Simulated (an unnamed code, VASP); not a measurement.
# Ta2NF2: VASP beside the unnamed code, part 2 of 2

One calculation is typed for both programs; each brings its own data sets. How far apart do they land? Of the first pair: The structure shown is the start of the unnamed-code relaxation below; VASP solves that cell, so the two are compared at the walk's first step.

VASP 6.6.1 and the unnamed code.

So far. Step 4 (Comparison): The forces differ by 18 meV/Å r.m.s., which is 1.0 % of the r.m.s. force of 1.792 eV/Å (both taken over all components). Where the cell holds vacuum, a pressure given here is an average over it and none of the material. Step 5 (unnamed code: relaxation, PBE): This is the run of step 2 again, met here at its other cell.

## 6. VASP: single point, PBE, relaxed cell, pair 2

Level of this step: PBE; plane waves and PAW (N, Ta_pv, F) (VASP).

The same cell, functional, mesh and smearing now go to VASP, with its own data sets.

File INCAR:

```
SYSTEM = Ta2NF2
PREC = Accurate
ENCUT = 520
EDIFF = 1E-06
NELM = 120
ISMEAR = 0
SIGMA = 0.1
LREAL = .FALSE.
ALGO = Normal
GGA = PE
NBANDS = 26
LASPH = .TRUE.
LORBIT = 11
LWAVE = .FALSE.
LCHARG = .FALSE.
ISIF = 2
LDIPOL = .TRUE.
IDIPOL = 3
DIPOL = 0.5 0.5 0.301
LVHAR = .TRUE.
GGA_COMPAT = .FALSE.
NELMDL = -8
KPAR = 2
```

File POSCAR:

```
Ta2NF2
1.0
    3.3106508403      0.0000000000      0.0000000000
   -1.6553254202      2.8671077308      0.0000000000
    0.0000000000      0.0000000000     33.2000000000
N Ta F
1 2 2
Direct
    0.0000000000      0.0000000000      0.3012048193
    0.3333333333      0.6666666667      0.3309005051
    0.6666666667      0.3333333333      0.2715091335
    0.6666666667      0.3333333333      0.3708589788
    0.3333333333      0.6666666667      0.2315506598
```

File KPOINTS:

```
Automatic mesh
0
Gamma
9 9 1
0 0 0
```

The projector-augmented-wave data sets are N, Ta_pv and F (PBE family, release 64).

Started as:

```
mpirun -np 2 vasp_std
```

Numbers of over 12 decimals in the logs are rounded to 6 here.

Log:

```text
[... set-up lines as in an earlier step ...]
 entering main loop
       N       E                     dE             d eps       ncg     rms          rms(c)
DAV:   1     0.369881143925E+03    0.36988E+03   -0.20184E+04   784   0.123E+03
DAV:   2    -0.309668496286E+01   -0.37298E+03   -0.36615E+03   822   0.311E+02
DAV:   3    -0.474540820650E+02   -0.44357E+02   -0.43872E+02   808   0.106E+02
DAV:   4    -0.485982133024E+02   -0.11441E+01   -0.11289E+01   822   0.176E+01
[...]
DAV:  23    -0.431827540092E+02   -0.71133E-05   -0.32285E-07   480   0.171E-03    0.263E-04
DAV:  24    -0.431827566393E+02   -0.26301E-05   -0.12270E-07   476   0.126E-03    0.251E-04
DAV:  25    -0.431827575048E+02   -0.86551E-06   -0.31199E-08   452   0.571E-04
   1 F= -.43182758E+02 E0= -.43177048E+02  d E =-.114182E-01
```

OUTCAR, selected parts (step 6):

```text
  Total        0.1832838      0.1832838      0.0557845     -0.0000000      0.0000000      0.0000000
  in kB        0.9318354      0.9318354      0.2836145     -0.0000000      0.0000000      0.0000000
  external PRESSURE =       0.7157618 kB  Pullay stress =       0.0000000 kB

 POSITION                                       TOTAL-FORCE (eV/Angst)
 -----------------------------------------------------------------------------------
      0.00000      0.00000     10.00000        -0.000000     -0.000000      0.000000
     -0.00000      1.91141     10.98590        -0.000000      0.000000      0.040132
      1.65533      0.95570      9.01410        -0.000000     -0.000000     -0.040132
      1.65533      0.95570     12.31252         0.000000     -0.000000      0.020079
     -0.00000      1.91141      7.68748        -0.000000      0.000000     -0.020079
 -----------------------------------------------------------------------------------
    total drift:                               -0.000000      0.000000      0.000154

  FREE ENERGIE OF THE ION-ELECTRON SYSTEM (eV)
  ---------------------------------------------------
  free  energy   TOTEN  =       -43.1827575048 eV

  energy  without entropy=      -43.1713392930  energy(sigma->0) =      -43.17704840

[... 1 part as in an earlier step ...]

[... 2 further parts left out ...]
[key lines of the parts left out:]
E-fermi :  -1.7107
```

The run ends at a pressure of 0.07 GPa, with forces up to 0.040 eV/Å.

## 7. Side by side

What differs besides the data sets and the points named for the pairs above, as far as they apply: the data sets hold 45 valence electrons in the unnamed code (on its default PAW (the set named soft_2) files) and 41 in VASP. Total energies have different zeros and are not compared.

The largest component of a force difference here is 40 meV/Å. Where the cell holds vacuum, a pressure given here is an average over it and none of the material.

## 8. VASP: zone-centre phonons, PBE

Second derivatives magnify differences that forces hide, and they need a tight electronic threshold.

INCAR, as its differences from that of step 6:

```diff
@@ -2,7 +2,7 @@
 PREC = Accurate
-ENCUT = 520
-EDIFF = 1E-06
+ENCUT = 600
+EDIFF = 1E-08
 NELM = 120
-ISMEAR = 0
-SIGMA = 0.1
+ISMEAR = 1
+SIGMA = 0.15
 LREAL = .FALSE.
@@ -20,2 +20,3 @@
 LVHAR = .TRUE.
+IBRION = 8
 GGA_COMPAT = .FALSE.
```

File POSCAR:

```
Ta2NF2
1.0
    3.3026445160      0.0000000000      0.0000000000
   -1.6513222580      2.8601740505      0.0000000000
    0.0000000000      0.0000000000     33.2000000000
N Ta F
1 2 2
Direct
    0.0000000000      0.0000000000      0.3012048193
    0.3333333333      0.6666666667      0.3310637257
    0.6666666667      0.3333333333      0.2713459129
    0.6666666667      0.3333333333      0.3712001814
    0.3333333333      0.6666666667      0.2312094572
```

File KPOINTS:

```
Automatic mesh
0
Gamma
12 12 1
0 0 0
```

Started as:

```
mpirun -np 2 vasp_std
```

Log:

```text
[... set-up lines as in an earlier step ...]
 entering main loop
       N       E                     dE             d eps       ncg     rms          rms(c)
DAV:   1     0.410460372521E+03    0.41046E+03   -0.21046E+04  1164   0.137E+03
DAV:   2    -0.270138889395E+00   -0.41073E+03   -0.40453E+03  1360   0.327E+02
DAV:   3    -0.474085111172E+02   -0.47138E+02   -0.46689E+02  1190   0.113E+02
DAV:   4    -0.486097709304E+02   -0.12013E+01   -0.11876E+01  1326   0.187E+01
[...]
DAV:  28    -0.431871271700E+02   -0.20359E-07    0.51682E-11   760   0.639E-05    0.162E-05
DAV:  29    -0.431871271909E+02   -0.20933E-07   -0.13940E-11   668   0.699E-05    0.834E-06
DAV:  30    -0.431871271941E+02   -0.31637E-08    0.33150E-10   658   0.261E-05
   1 F= -.43187127E+02 E0= -.43187715E+02  d E =0.176449E-02
 Linear response reoptimize wavefunctions to high precision
DAV:   1    -0.431871271955E+02   -0.14252E-08    0.39315E-10   666   0.152E-05
DAV:   2    -0.431871271955E+02   -0.21828E-10    0.39575E-10   554   0.550E-06
 Linear response DOF=           6
 Linear response progress:
[...]
RMM:  12    -0.528171645511E+00   -0.16068E-06   -0.53347E-08  7539   0.163E-04    0.925E-06
RMM:  13    -0.528171669371E+00   -0.23860E-07   -0.54892E-08  7504   0.142E-04    0.154E-06
RMM:  14    -0.528171665728E+00    0.36429E-08   -0.60360E-08  7721   0.136E-04    0.611E-07
 first order change of Fermi-energy   0.18032E-04
 force on displaced ion       4 direction 1 :  -2.246  -0.000   0.001
 Linear response progress:
  Degree of freedom:   6/  6
       N       E                     dE             d eps       ncg     rms          rms(c)
RMM:   1    -0.645292552896E+00   -0.64529E+00    0.54087E-01  2841   0.503E+00
RMM:   2    -0.563992915467E+00    0.81300E-01   -0.93458E-03  1710   0.109E+00    0.501E-01
RMM:   3    -0.601103076263E+00   -0.37110E-01   -0.12851E-01  1915   0.113E+00    0.117E+00
RMM:   4    -0.558031772082E+00    0.43071E-01   -0.42090E-02  1743   0.727E-01    0.161E-01
[...]
RMM:  25    -0.558942290281E+00   -0.19607E-08    0.30075E-06  1686   0.108E-04    0.173E-07
RMM:  26    -0.558942292519E+00   -0.22382E-08    0.29683E-06  1585   0.108E-04    0.145E-07
RMM:  27    -0.558942296026E+00   -0.35073E-08    0.29893E-06  1653   0.108E-04    0.840E-08
 first order change of Fermi-energy  -0.26016E+01
 force on displaced ion       4 direction 3 :  -0.000   0.000  -9.646
 Linear response finished
```

Hardware: 2 MPI ranks of Intel Xeon Platinum 8488C (Sapphire Rapids), shared host.

From OUTCAR (step 8):

```text
  Total        0.1426435      0.1426435      0.0290588      0.0000000      0.0000000      0.0000000
  in kB        0.7287361      0.7287361      0.1484552      0.0000000      0.0000000      0.0000000
  external PRESSURE =       0.5353092 kB  Pullay stress =       0.0000000 kB

 POSITION                                       TOTAL-FORCE (eV/Angst)
 -----------------------------------------------------------------------------------
      0.00000      0.00000     10.00000        -0.000000     -0.000000     -0.000000
     -0.00000      1.90678     10.99132        -0.000000     -0.000000      0.045111
      1.65132      0.95339      9.00868        -0.000000      0.000000     -0.045111
      1.65132      0.95339     12.32385        -0.000000     -0.000000      0.017442
     -0.00000      1.90678      7.67615         0.000000      0.000000     -0.017442
 -----------------------------------------------------------------------------------
    total drift:                                0.000000     -0.000000      0.000323

[... 2 further parts left out ...]
```

Energies printed during the response cycles are not total energies of the cell.

## 9. The unnamed code: zone-centre phonons, PBE

The same cell, functional, mesh and smearing now go to the unnamed code, which takes its cutoff from its data sets.

The cell is taken from a series of runs on this material, whose earlier steps may have relaxed, scaled, displaced or heated it; both programs get it as it stands.

File input.yaml:

```yaml
crystal:
  lattice:
    - [3.302644516, 0.0, 0.0]
    - [-1.651322258, 2.8601740505, 0.0]
    - [0.0, 0.0, 33.2]
  atoms:
    - { symbol: "N", position: [0.0, 0.0, 0.3012048193] }
    - { symbol: Ta, position: [0.3333333333, 0.6666666667, 0.3310637257] }
    - { symbol: Ta, position: [0.6666666667, 0.3333333333, 0.2713459129] }
    - { symbol: F, position: [0.6666666667, 0.3333333333, 0.3712001814] }
    - { symbol: F, position: [0.3333333333, 0.6666666667, 0.2312094572] }
  periodic: [true, true, false]
kpoints:
  mp_grid: { grid: [12, 12, 1] }
hamiltonian:
  xc: pbe
scf:
  occupations: { method: methfessel_paxton, width: 0.15 }
output:
  eigenvalues: true
phonons:
  method: dfpt
```

Started as:

```
dft run input.yaml --threads 8 --pin off --max-ram 14336MiB --backend cpu --events-out ev --progress --plain --runs-dir out
```

Log:

```text
[...]
ASR residual: 2.481e-5 → 0.000e0 eV/Å²; symmetrization residual: 7.979e-6 eV/Å²
  The last average, over the group as it would stand without the narrowing to the FFT grids, took up to 3.983e-6 eV/Å² of the zone centre's force constants
  ASR residual per site (eV/Å²): 4.53e-6 5.53e-6 1.44e-5 2.48e-5 2.28e-5
  Γ frequencies (cm⁻¹): 0.00 0.00 0.00 107.82 107.82 179.16 179.16 193.19 193.19 229.62 343.35 360.80 425.74 608.66 608.66
  non-analytic LO–TO correction: not included (Born effective charges unavailable; polar crystals: no LO–TO splitting at Γ)
[key lines of the parts left out:]
SCF converged after 10 iterations
Free energy (F): -21867.243129 eV
Fermi energy:    -3.644236 eV
```

It took 76 s on 8 threads of Arm Neoverse V2, shared host; peak memory 1.7 GiB.

## 10. Comparison

What differs besides the data sets and the points named for the pairs above, as far as they apply: the data sets hold 45 valence electrons in the unnamed code (on its default PAW (the set named soft_2) files) and 41 in VASP; the cutoff is 420 eV in the unnamed code and 600 eV in VASP. Total energies have different zeros and are not compared.

The two programs side by side:

```
                              quantity  unnamed   VASP  difference
frequency 1 of the sorted lists (cm⁻¹)     0.0  -232.5      +232.5
```

That frequency is where the two lists differ most. Here are all the zone-centre modes by rising frequency (cm⁻¹; imaginary ones negative). Three are rigid translations and should lie at zero:

```
program                                                                                                   modes
 unnamed      0.0, 0.0, 0.0, 107.8, 107.8, 179.2, 179.2, 193.2, 193.2, 229.6, 343.4, 360.8, 425.7, 608.7, 608.7
   VASP  -232.5, -0.3, -0.3, 111.7, 111.7, 184.8, 184.8, 202.7, 202.7, 230.8, 266.3, 364.6, 483.0, 611.1, 611.1
```

Not compared: the zone-centre modes one by one (VASP has an acoustic mode far from zero). Where the cell holds vacuum, a pressure given here is an average over it and none of the material.

## 11. Outcome

```
r.m.s. force difference (single point, PBE, start cell, pair 1)          : 1.0 % of the r.m.s. force
r.m.s. force difference (single point, PBE, relaxed cell, pair 2)        : 16 meV/Å
difference in frequency 1 of the sorted lists (zone-centre phonons, PBE) : 233 cm⁻¹
```

**Reading.** The r.m.s. force difference is 16 meV/Å (single point, PBE, relaxed cell, pair 2), beyond the 12 meV/Å picked in this series as the mark of a large difference. The data sets hold unlike numbers of valence electrons (45 in the unnamed code and 41 in VASP), so part of the differences may come from the potentials. What causes the difference of the single point, PBE, relaxed cell, pair 2 pair stays open here. What causes the difference of the zone-centre phonons, PBE pair stays open here. 4 further pairs of this series are not shown here. How closely two codes agree says nothing of how well the functional describes the real material.

## Going back: the dipole correction in a response run

The input of VASP's phonon run in step 8 combines linear response (IBRION = 8) with the dipole correction (LDIPOL). VASP doesn't warn of that, but in this version the combination can spoil the modes that move atoms along the normal. The modes show it: a free slab can be moved in any direction at no cost, so three of them must be zero, yet only two lie within 10 cm⁻¹ of zero.

The rerun leaves the dipole correction out. Changes to INCAR:

```diff
-LDIPOL = .TRUE.
-IDIPOL = 3
-DIPOL = 0.5 0.5 0.301
-LVHAR = .TRUE.
```

VASP rounds the bands to 32 for these ranks. The runs side by side:

| run | LDIPOL |
| --- | --- |
| first run | on |
| rerun | off |
| finite displacements | on |

The modes in cm⁻¹, with imaginary ones negative and each column sorted, so that a row need not be the same vibration throughout:

| no. | first run | rerun | finite displacements | unnamed code, unchanged |
| --- | --- | --- | --- | --- |
| 1 | -232.5 | -0.4 | -0.3 | 0.0 |
| 2 | -0.3 | -0.3 | -0.2 | 0.0 |
| 3 | -0.3 | -0.3 | -0.2 | 0.0 |
| 4 | 111.7 | 111.7 | 109.0 | 107.8 |
| 5 | 111.7 | 111.7 | 109.0 | 107.8 |
| 6 | 184.8 | 184.8 | 183.7 | 179.2 |
| 7 | 184.8 | 184.8 | 183.7 | 179.2 |
| 8 | 202.7 | 202.7 | 197.5 | 193.2 |
| 9 | 202.7 | 202.7 | 197.5 | 193.2 |
| 10 | 230.8 | 230.8 | 230.5 | 229.6 |
| 11 | 266.3 | 352.7 | 345.7 | 343.4 |
| 12 | 364.6 | 362.9 | 362.7 | 360.8 |
| 13 | 483.0 | 429.9 | 428.2 | 425.7 |
| 14 | 611.1 | 611.1 | 610.6 | 608.7 |
| 15 | 611.1 | 611.1 | 610.6 | 608.7 |

Finite displacements (IBRION = 6) are an independent check, and do work with the dipole correction. Row by row, the rerun and that check differ most at no. 8 (202.7 against 197.5 cm⁻¹) and no. 11 (352.7 against 345.7 cm⁻¹). Where the two methods differ, the frequency stays in doubt. The first run was on 2 MPI ranks of Intel Xeon Platinum 8488C (Sapphire Rapids), shared host. The new runs used another build of VASP 6.6.1, on 16 MPI ranks of AMD EPYC (Zen 3) in a virtual machine, shared host.

Row by row, the first run and the rerun differ most at no. 1 (-232.5 against -0.4 cm⁻¹), no. 11 (266.3 against 352.7 cm⁻¹) and no. 13 (483.0 against 429.9 cm⁻¹). Row by row, the rerun and the unnamed code differ most at no. 8 (202.7 against 193.2 cm⁻¹), no. 9 (202.7 against 193.2 cm⁻¹) and no. 11 (352.7 against 343.4 cm⁻¹). These values supersede the first ones. Other numbers and conclusions above still rest on the first settings, and may be off too.

[Lines on the potential files, build, host, timing and source positions are cut from VASP's logs without a mark.]

[Logs are printed without paths, hosts, clocks, repeated set-up lines and the standing remarks that a program may print on its own settings, such as how far it seeks lower states.]

[Hosts, paths, dates, database ids (printed as entryN), source tags and the programs' standing remarks are cut or masked in the printed files.]

[VASP runs that did not converge can be left out without a line of their own.]
